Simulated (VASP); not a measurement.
# BAs (F-43m) in VASP: notebook

The runs below take BAs through dielectric tensor, with r2SCAN.

Everything below comes from runs of VASP 6.6.1. Logs are shortened: lines on timing, memory, paths and dates and some standing lists are left out, and cuts for length are marked.

**1. The cell of the first run**

The structure is cubic, space group F-43m (No. 216). The conventional cell has a = 4.879 Å, b = 4.879 Å, c = 4.879 Å, α = 90.00°, β = 90.00°, γ = 90.00°. B (site symmetry -43m) has 4 As at 2.11 Å within 2.8 Å. Within 2.8 Å of As (site symmetry -43m) lie 4 B at 2.11 Å.

**2. Dielectric tensor, r2SCAN (strain +2.0%)**

File INCAR:

```
PREC     = Accurate       # precision mode
ENCUT    = 520            # plane-wave cutoff, eV
EDIFF    = 1E-8           # SCF threshold, eV
ISMEAR   = 0              # smearing method
SIGMA    = 0.01           # smearing width, eV
LREAL    = F              # projectors in reciprocal space
LASPH    = T              # aspherical terms in the spheres
NELM     = 80             # most SCF steps
ALGO     = Normal         # electronic algorithm
ISIF     = 2              # what is computed and relaxed
LWAVE    = F              # write WAVECAR
LCHARG   = F              # write CHGCAR
METAGGA  = R2SCAN         # meta-GGA
LMIXTAU  = T            
LCALCEPS = T
```

File KPOINTS:

```
Automatic mesh
0
Gamma
  8 8 8
```

File POSCAR:

```
BAs
1.0
    0.0000000000      2.4397049562      2.4397049562
    2.4397049562      0.0000000000      2.4397049562
    2.4397049562      2.4397049562      0.0000000000
B As
1 1
Direct
    0.0000000000      0.0000000000      0.0000000000
    0.2500000000      0.2500000000      0.2500000000
```

Potentials or basis: VASP PAW PBE potentials, release 64 (B, As).

On the command line:

```bash
$ cat potpaw_PBE.64/B/POTCAR potpaw_PBE.64/As/POTCAR > POTCAR
$ mpirun -np 1 vasp_std > vasp.out
```

OUTCAR:

```text
PREC = Accurate
   ENCUT = 520
   EDIFF = 1E-8
   ISMEAR = 0
   LREAL = F
   LASPH = T
   NELM = 80
   ISIF = 2
   METAGGA = R2SCAN

 ion  position               nearest neighbor table
   1  0.000  0.000  0.000-   2 2.11   2 2.11   2 2.11   2 2.11
   2  0.250  0.250  0.250-   1 2.11   1 2.11   1 2.11   1 2.11

  LATTYP: Found a face centered cubic cell.
 ALAT       =     4.8794099124

  Lattice vectors:

 A1 = (   0.0000000000,   2.4397049562,   2.4397049562)
 A2 = (   2.4397049562,   0.0000000000,   2.4397049562)
 A3 = (   2.4397049562,   2.4397049562,   0.0000000000)

Analysis of symmetry for initial positions (statically):
=====================================================================
 Subroutine PRICEL returns:
 Original cell was already a primitive cell.

 Routine SETGRP: Setting up the symmetry group for a
 face centered cubic supercell.

 Subroutine GETGRP returns: Found 24 space group operations
 (whereof 24 operations were pure point group operations)
 out of a pool of 48 trial point group operations.

The static configuration has the point symmetry T_d .

Analysis of symmetry for dynamics (positions and initial velocities):
=====================================================================
 Subroutine PRICEL returns:
 Original cell was already a primitive cell.

 Routine SETGRP: Setting up the symmetry group for a
 face centered cubic supercell.

 Subroutine GETGRP returns: Found 24 space group operations
 (whereof 24 operations were pure point group operations)
 out of a pool of 48 trial point group operations.

The dynamic configuration has the point symmetry T_d .

 Subroutine INISYM returns: Found 24 space group operations
 (whereof 24 operations are pure point group operations),
 and found     1 'primitive' translations

----------------------------------------------------------------------------------------

                                     Primitive cell

  volume of cell :      29.0430

  direct lattice vectors                    reciprocal lattice vectors
     0.000000000  2.439704956  2.439704956    -0.204942814  0.204942814  0.204942814
     2.439704956  0.000000000  2.439704956     0.204942814 -0.204942814  0.204942814
     2.439704956  2.439704956  0.000000000     0.204942814  0.204942814 -0.204942814

  length of vectors
     3.450263837  3.450263837  3.450263837     0.354971367  0.354971367  0.354971367

  position of ions in fractional coordinates (direct lattice)
     0.000000000  0.000000000  0.000000000
     0.250000000  0.250000000  0.250000000

  ion indices of the primitive-cell ions
   primitive index   ion index
                 1           1
                 2           2

----------------------------------------------------------------------------------------

 KPOINTS: Automatic mesh

Automatic generation of k-mesh.
 Grid dimensions read from file:
 generate k-points for:    8    8    8

 Generating k-lattice:

  Cartesian coordinates                     Fractional coordinates (reciprocal lattice)
    -0.025617852  0.025617852  0.025617852     0.125000000  0.000000000  0.000000000
     0.025617852 -0.025617852  0.025617852     0.000000000  0.125000000  0.000000000
     0.025617852  0.025617852 -0.025617852     0.000000000  0.000000000  0.125000000

  Length of vectors
     0.044371421  0.044371421  0.044371421

  Shift w.r.t. Gamma in fractional coordinates (k-lattice)
     0.000000000  0.000000000  0.000000000

 Subroutine IBZKPT returns following result:
 ===========================================

 Found     29 irreducible k-points:

 Following reciprocal coordinates:
            Coordinates               Weight
  0.000000  0.000000  0.000000      1.000000
  0.125000  0.000000  0.000000      8.000000
  0.250000  0.000000  0.000000      8.000000
  0.375000  0.000000  0.000000      8.000000
  0.500000  0.000000  0.000000      4.000000
  0.125000  0.125000  0.000000      6.000000
[... 16 lines left out ...]
  0.500000  0.250000  0.125000     48.000000
 -0.375000  0.250000  0.125000     24.000000
 [... further k-points ...]
   k-points           NKPTS =     29   k-points in BZ     NKDIM =     29   number of bands    NBANDS=      8
   number of dos      NEDOS =    301   number of ions     NIONS =      2
   total plane-waves  NPLWV =  21952
   dimension x,y,z NGX =    28 NGY =   28 NGZ =   28
   dimension x,y,z NGXF=    56 NGYF=   56 NGZF=   56
   ions per type =               1   1
   NGX,Y,Z   is equivalent  to a cutoff of  13.49, 13.49, 13.49 a.u.
   NGXF,Y,Z  is equivalent  to a cutoff of  26.98, 26.98, 26.98 a.u.
 SYSTEM =  unknown system
   PREC   = accura    normal or accurate (medium, high low for compatibility)
   ISTART =      0    job   : 0-new  1-cont  2-samecut
   ICHARG =      2    charge: 1-file 2-atom 10-const
   ISPIN  =      1    spin polarized calculation?
   LNONCOLLINEAR =      F non collinear calculations
   LSORBIT =      F    spin-orbit coupling
   LASPH  =      T    aspherical Exc in radial PAW
   ENCUT  =  520.0 eV  38.22 Ry    6.18 a.u.   6.42  6.42  6.42*2*pi/ulx,y,z
   NELM   =     80;   NELMIN=  2; NELMDL= -5     # of ELM steps
   EDIFF  = 0.1E-07   stopping-criterion for ELM
   LREAL  =      F    real-space projection
   EDIFFG = 0.1E-06   stopping-criterion for IOM
   NSW    =      0    number of steps for IOM
   IBRION =     -1    ionic relax: 0-MD 1-quasi-New 2-CG
   NFREE  =      0    steps in history (QN), initial steepest desc. (CG)
   ISIF   =      2    stress and relaxation
   ISYM   =      2    0-nonsym 1-usesym 2-fastsym
   POTIM  = 0.5000    time-step for ionic-motion
   TEBEG  =    0.0;   TEEND  =   0.0 temperature during run
   PSTRESS=    0.0 pullay stress
   NELECT =       8.0000    total number of electrons
   NUPDOWN=      -1.0000    fix difference up-down
   EMIN   =  10.00;   EMAX   =-10.00  energy-range for DOS
   EFERMI =   0.00;   METHOD = LEGACY
   ISMEAR =     0;   SIGMA  =   0.01  broadening in eV -4-tet -1-fermi 0-gaus
   EFERMI_NEDOS =   21; number of points for ismear=-14 and -15
   IALGO  =     38    algorithm
   IMIX   =      4    mixing-type and parameters
     AMIX     =   0.40;   BMIX     =  1.00
     AMIX_MAG =   1.60;   BMIX_MAG =  1.00
  volume/ion in A,a.u.               =      14.52        98.00
  Fermi-wavevector in a.u.,A,eV,Ry     =   1.065183  2.012904 15.437369  1.134615
  Thomas-Fermi vector in A             =   2.200726
   LORBIT       =      0    0 simple, 1 ext, 2 COOP (PROOUT), +10 PAW based schemes
   METAGGA = R2SCAN    functional components
   LHFCALC =     F    Hartree Fock is set to
   AEXX    =    0.0000 exact exchange contribution
   IVDW    =     0    specifies the selected vdW correction
   LEPSILON=     F    determine dielectric tensor
   LRPA    =     F    only Hartree local field effects (RPA)
   LRPA       =     F
 non-spin polarized calculation
 Gauss-broadening in eV      SIGMA  =   0.01
  energy-cutoff  :      520.00
  volume of cell :       29.04
 maximum number of plane-waves:       817
 NGX is ok and might be reduce to    28
   NGX = 13   NGY = 13   NGZ = 13

 number of electron       7.9999999 magnetization

 Free energy of the ion-electron system (eV)
  ---------------------------------------------------
  ext. energy  EPLUGINS =         0.00000000
  ---------------------------------------------------
  free energy    TOTEN  =       -22.21580928 eV

  energy without entropy =      -22.21580928  energy(sigma->0) =      -22.21580928

 E-fermi :   5.3825     XC(G=0): -10.8471

 val. band max:        5.3319425188   @ k =   0.0000   0.0000   0.0000
 cond. band min:   10000.0000000000   @ k =   0.0000   0.0000   0.0000
 fundamental gap:   9994.6680574812
 Fermi energy:         5.3825460328

 k-point     1 :       0.0000    0.0000    0.0000
  band No.  band energies     occupation
      1     -10.2384      2.00000
      2       5.3315      2.00000
      3       5.3316      2.00000
      4       5.3319      2.00000
      5   10000.0000      0.00000
      6   10000.0000      0.00000
      7   10000.0000      0.00000
      8   10000.0000      0.00000
[... 243 lines left out ...]
 k-point    24 :      -0.3750    0.2500    0.1250
  band No.  band energies     occupation
      1      -6.8754      2.00000
      2      -3.0146      2.00000
      3       0.7900      2.00000
      4       2.3078      2.00000
      5   10000.0000      0.00000
      6   10000.0000      0.00000
      7   10000.0000      0.00000
      8   10000.0000      0.00000

 [... further k-points ...]

------------------------ aborting loop because EDIFF is reached ----------------------------------------

            Ionic dipole moment: p[ion]=(     6.09926     6.09926     6.09926 ) |e| Angst

 Total electronic dipole moment: p[elc]=(     0.00417     0.00417     0.01771 ) |e| Angst

 MACROSCOPIC STATIC DIELECTRIC TENSOR (including local field effects)
 ------------------------------------------------------
           9.442354     0.000000     0.000000
          -0.000000     9.442354    -0.000000
          -0.000000    -0.000000     9.442354
 ------------------------------------------------------

 PIEZOELECTRIC TENSOR (including local field effects) (e Angst)
          XX          YY          ZZ          XY          YZ          ZX
  --------------------------------------------------------------------------------
  x     0.00000    -0.00000    -0.00000    -0.00000    -0.12353     0.00000
  y    -0.00000    -0.00000    -0.00000     0.00000     0.00000    -0.12353
  z     0.00000     0.00000    -0.00000    -0.12353    -0.00000     0.00000

 PIEZOELECTRIC TENSOR (including local field effects) (C/m^2)
          XX          YY          ZZ          XY          YZ          ZX
  --------------------------------------------------------------------------------
  x     0.00000    -0.00000    -0.00000    -0.00000    -0.06814     0.00000
  y    -0.00000    -0.00000    -0.00000     0.00000     0.00000    -0.06814
  z     0.00000     0.00000    -0.00000    -0.06814    -0.00000     0.00000

 BORN EFFECTIVE CHARGES (including local field effects) (in |e|, cummulative output)
 ---------------------------------------------------------------------------------
 ion    1
    1    -0.21468     0.00000     0.00000
    2    -0.00000    -0.21468    -0.00000
    3    -0.00000     0.00000    -0.21468
 ion    2
    1     0.21468     0.00000     0.00000
    2     0.00000     0.21468     0.00000
    3     0.00000     0.00000     0.21468

  FORCE on cell =-STRESS in cart. coord.  units (eV):
  Direction    XX          YY          ZZ          XY          YZ          ZX
  --------------------------------------------------------------------------------------
  -------------------------------------------------------------------------------------
  Total       -1.3193393     -1.3193393     -1.3193393     -0.0000000      0.0000000     -0.0000000
  in kB      -72.7821976    -72.7821976    -72.7821976     -0.0000000      0.0000000     -0.0000000
  external PRESSURE =     -72.7821976 kB  Pullay stress =       0.0000000 kB

 VOLUME and BASIS-vectors are now :
 -----------------------------------------------------------------------------
  energy-cutoff  :      520.00
  volume of cell :       29.04
      direct lattice vectors                 reciprocal lattice vectors
     0.000000000  2.439704956  2.439704956    -0.204942814  0.204942814  0.204942814
     2.439704956  0.000000000  2.439704956     0.204942814 -0.204942814  0.204942814
     2.439704956  2.439704956  0.000000000     0.204942814  0.204942814 -0.204942814

 POSITION                                       TOTAL-FORCE (eV/Angst)
 -----------------------------------------------------------------------------------
      0.00000      0.00000      0.00000         0.000000      0.000000      0.000000
      1.21985      1.21985      1.21985        -0.000000     -0.000000     -0.000000
 -----------------------------------------------------------------------------------
    total drift:                               -0.000000     -0.000000      0.000000

  FREE ENERGIE OF THE ION-ELECTRON SYSTEM (eV)
  ---------------------------------------------------
  free  energy   TOTEN  =       -22.2158092843 eV

  energy  without entropy=      -22.2158092843  energy(sigma->0) =      -22.21580928
```

Run time: 18 min. Hardware: 1 thread of Intel Xeon 6975P-C (Granite Rapids), shared host; peak memory 0.32 GiB.

What came out:

```yaml
Band_gap_on_the_k_mesh: 1.44 eV (least direct gap 3.38 eV)
Electronic_dielectric_tensor_diagonal: 9.44
Born_charges_mean_of_the_diagonal: B -0.21; As +0.21 e
```

Electronic dielectric tensor:
```
9.44 0.00 0.00
0.00 9.44 0.00
0.00 0.00 9.44
```

Born effective charge tensors (e):
atom 1, B
```
-0.21  0.00  0.00
 0.00 -0.21  0.00
 0.00  0.00 -0.21
```
atom 2, As
```
0.21 0.00 0.00
0.00 0.21 0.00
0.00 0.00 0.21
```

Dipole moments of the cell (e·Å, modulo the quantum; the electronic one includes what the last applied field induces): ionic 6.099, 6.099, 6.099; electronic 0.004, 0.004, 0.018

Caveat: the cell differs from its parent crystal (strain +2.0%); the PAW data sets were made with another functional, which shifts forces and pressure a little.

**3. Dielectric tensor, r2SCAN (strain +3.0%)**

File INCAR:

```
SYSTEM = BAs
  PREC = Accurate
  ENCUT = 520
  EDIFF = 1E-8
  ISMEAR = 0
  SIGMA = 0.01
  LREAL = .FALSE.
  LASPH = .TRUE.
  NELM = 100
  ALGO = Normal
  ISIF = 2
  LWAVE = .FALSE.
  LCHARG = .FALSE.
  METAGGA = R2SCAN
  LMIXTAU = .TRUE.
  LCALCEPS = .TRUE.
```

File KPOINTS:

```
regular mesh
0
G
  8 8 8
  0 0 0
```

File POSCAR:

```
BAs
1.0
    0.0000000000      2.4636236322      2.4636236322
    2.4636236322      0.0000000000      2.4636236322
    2.4636236322      2.4636236322      0.0000000000
B As
1 1
Direct
    0.0000000000      0.0000000000      0.0000000000
    0.2500000000      0.2500000000      0.2500000000
```

Potentials or basis: VASP PAW PBE potentials, release 64 (B, As).

On the command line:

```bash
$ cat potpaw_PBE.64/B/POTCAR potpaw_PBE.64/As/POTCAR > POTCAR
$ mpirun -np 1 vasp_std > vasp.out
```

OUTCAR:

```text
SYSTEM = BAs
   PREC = Accurate
   ENCUT = 520
   EDIFF = 1E-8
   ISMEAR = 0
   LREAL = .FALSE.
   LASPH = .TRUE.
   NELM = 100
   ISIF = 2
   METAGGA = R2SCAN

 ion  position               nearest neighbor table
   1  0.000  0.000  0.000-   2 2.13   2 2.13   2 2.13   2 2.13
   2  0.250  0.250  0.250-   1 2.13   1 2.13   1 2.13   1 2.13

  LATTYP: Found a face centered cubic cell.
 ALAT       =     4.9272472644

  Lattice vectors:

 A1 = (   0.0000000000,   2.4636236322,   2.4636236322)
 A2 = (   2.4636236322,   0.0000000000,   2.4636236322)
 A3 = (   2.4636236322,   2.4636236322,   0.0000000000)

Analysis of symmetry for initial positions (statically):
=====================================================================
 Subroutine PRICEL returns:
 Original cell was already a primitive cell.

 Routine SETGRP: Setting up the symmetry group for a
 face centered cubic supercell.

 Subroutine GETGRP returns: Found 24 space group operations
[... 459 lines left out ...]

 PIEZOELECTRIC TENSOR (including local field effects) (C/m^2)
          XX          YY          ZZ          XY          YZ          ZX
  --------------------------------------------------------------------------------
  x     0.00000    -0.00000    -0.00000     0.00000    -0.10592     0.00000
  y     0.00000     0.00000     0.00000     0.00000     0.00000    -0.10592
  z    -0.00000    -0.00000     0.00000    -0.10592    -0.00000    -0.00000

 BORN EFFECTIVE CHARGES (including local field effects) (in |e|, cummulative output)
 ---------------------------------------------------------------------------------
 ion    1
    1    -0.12387     0.00000     0.00000
    2    -0.00000    -0.12387     0.00000
    3    -0.00000     0.00000    -0.12387
 ion    2
    1     0.12387     0.00000     0.00000
    2     0.00000     0.12387    -0.00000
    3    -0.00000     0.00000     0.12387

  FORCE on cell =-STRESS in cart. coord.  units (eV):
  Direction    XX          YY          ZZ          XY          YZ          ZX
  --------------------------------------------------------------------------------------
  -------------------------------------------------------------------------------------
  Total       -1.9269522     -1.9269522     -1.9269522     -0.0000000      0.0000000      0.0000000
  in kB     -103.2353519   -103.2353519   -103.2353519     -0.0000000      0.0000000      0.0000000
  external PRESSURE =    -103.2353519 kB  Pullay stress =       0.0000000 kB

 VOLUME and BASIS-vectors are now :
 -----------------------------------------------------------------------------
  energy-cutoff  :      520.00
  volume of cell :       29.91
      direct lattice vectors                 reciprocal lattice vectors
     0.000000000  2.463623632  2.463623632    -0.202953078  0.202953078  0.202953078
     2.463623632  0.000000000  2.463623632     0.202953078 -0.202953078  0.202953078
     2.463623632  2.463623632  0.000000000     0.202953078  0.202953078 -0.202953078

 POSITION                                       TOTAL-FORCE (eV/Angst)
 -----------------------------------------------------------------------------------
      0.00000      0.00000      0.00000        -0.000000     -0.000000     -0.000000
      1.23181      1.23181      1.23181         0.000000      0.000000      0.000000
 -----------------------------------------------------------------------------------
    total drift:                                0.000000      0.000000      0.000000

  FREE ENERGIE OF THE ION-ELECTRON SYSTEM (eV)
  ---------------------------------------------------
  free  energy   TOTEN  =       -22.1684039884 eV

  energy  without entropy=      -22.1684039884  energy(sigma->0) =      -22.16840399
```

OSZICAR:

```text
N       E                     dE             d eps       ncg     rms          rms(c)
DAV:   1     0.257194787533E+01    0.25719E+01   -0.37923E+03   464   0.889E+02
DAV:   2    -0.232514553645E+02   -0.25823E+02   -0.24939E+02   720   0.104E+02
DAV:   3    -0.236816743909E+02   -0.43022E+00   -0.43022E+00   512   0.186E+01
[... 12 lines left out ...]
DMP:  10    -0.221684037903E+02   -0.20704E-06   -0.12964E-06  1200   0.152E-06   0.331E-06
DMP:  11    -0.221684038854E+02   -0.95150E-07   -0.66694E-07  1200   0.879E-07   0.152E-06
DMP:  12    -0.221684039362E+02   -0.50782E-07   -0.38316E-07  1200   0.506E-07   0.870E-07
DMP:  13    -0.221684039655E+02   -0.29258E-07   -0.20470E-07  1200   0.248E-07   0.507E-07
DMP:  14    -0.221684039808E+02   -0.15304E-07   -0.10151E-07  1200   0.121E-07   0.255E-07
DMP:  15    -0.221684039884E+02   -0.76643E-08   -0.53186E-08  1200   0.672E-08   0.127E-07
   1 F= -.22168404E+02 E0= -.22168404E+02  d E =-.452281E-15
```

Run time: 18 min. Hardware: 1 thread of Intel Xeon 6975P-C (Granite Rapids), shared host; peak memory 0.31 GiB.

Results:

* Band gap on the k mesh: 1.47 eV (least direct gap 3.35 eV)
* Electronic dielectric tensor (diagonal): 9.59
* Born charges (mean of the diagonal): B -0.12; As +0.12 e

Electronic dielectric tensor:
```
9.59 0.00 0.00
0.00 9.59 0.00
0.00 0.00 9.59
```

Born effective charge tensors (e):
atom 1, B
```
-0.12  0.00  0.00
 0.00 -0.12  0.00
 0.00  0.00 -0.12
```
atom 2, As
```
0.12 0.00 0.00
0.00 0.12 0.00
0.00 0.00 0.12
```

Dipole moments of the cell (e·Å, modulo the quantum; the electronic one includes what the last applied field induces): ionic 6.159, 6.159, 6.159; electronic 0.004, 0.004, 0.018

Caveat: the cell differs from its parent crystal (strain +3.0%); the PAW data sets were made with another functional, which shifts forces and pressure a little.

[end of part 1 of 2]

Where the log of VASP gives a gap of about 10000 eV, its empty bands hold a placeholder energy. The results here don't use that gap.

Follow-up:

The output of some of the VASP runs behind these results holds a warning:

```
One or more components of EFIELD_PEAD are too large for comfort. In
all probability, you are too near to the onset of Zener tunneling.
Possible SOLUTIONS:
) Choose a smaller electric field.
) Use a less dense grid of k-points.
```

The finite field is too strong for this gap and k mesh. Near the onset of Zener tunnelling the polarised state is no longer stable, and the response needn't be linear. A weaker field also needs a tight EDIFF, as the signal shrinks with it.

The runs in the next table were repeated with the change shown and all else as before. The warning no longer appears. No other runs are compared here.

| run | change | quantity | first run | second run |
| --- | --- | --- | --- | --- |
| BAs, r2SCAN, 8×8×8 mesh, input cell of 14.95 Å³ per atom | EFIELD_PEAD default → 0.002 0.002 0.002 | electronic dielectric constant, mean of the diagonal | 9.59 | 9.52 |
| BAs, r2SCAN, 8×8×8 mesh, input cell of 14.52 Å³ per atom | EFIELD_PEAD default → 0.002 0.002 0.002 | electronic dielectric constant, mean of the diagonal | 9.44 | 9.39 |

The values in the table hardly move, which could only be known by checking.

All runs used VASP 6.6.1, the later ones in a build with local bug fixes. The second runs took 12 min to 15 min each on one core of an Intel Xeon, on a shared host.
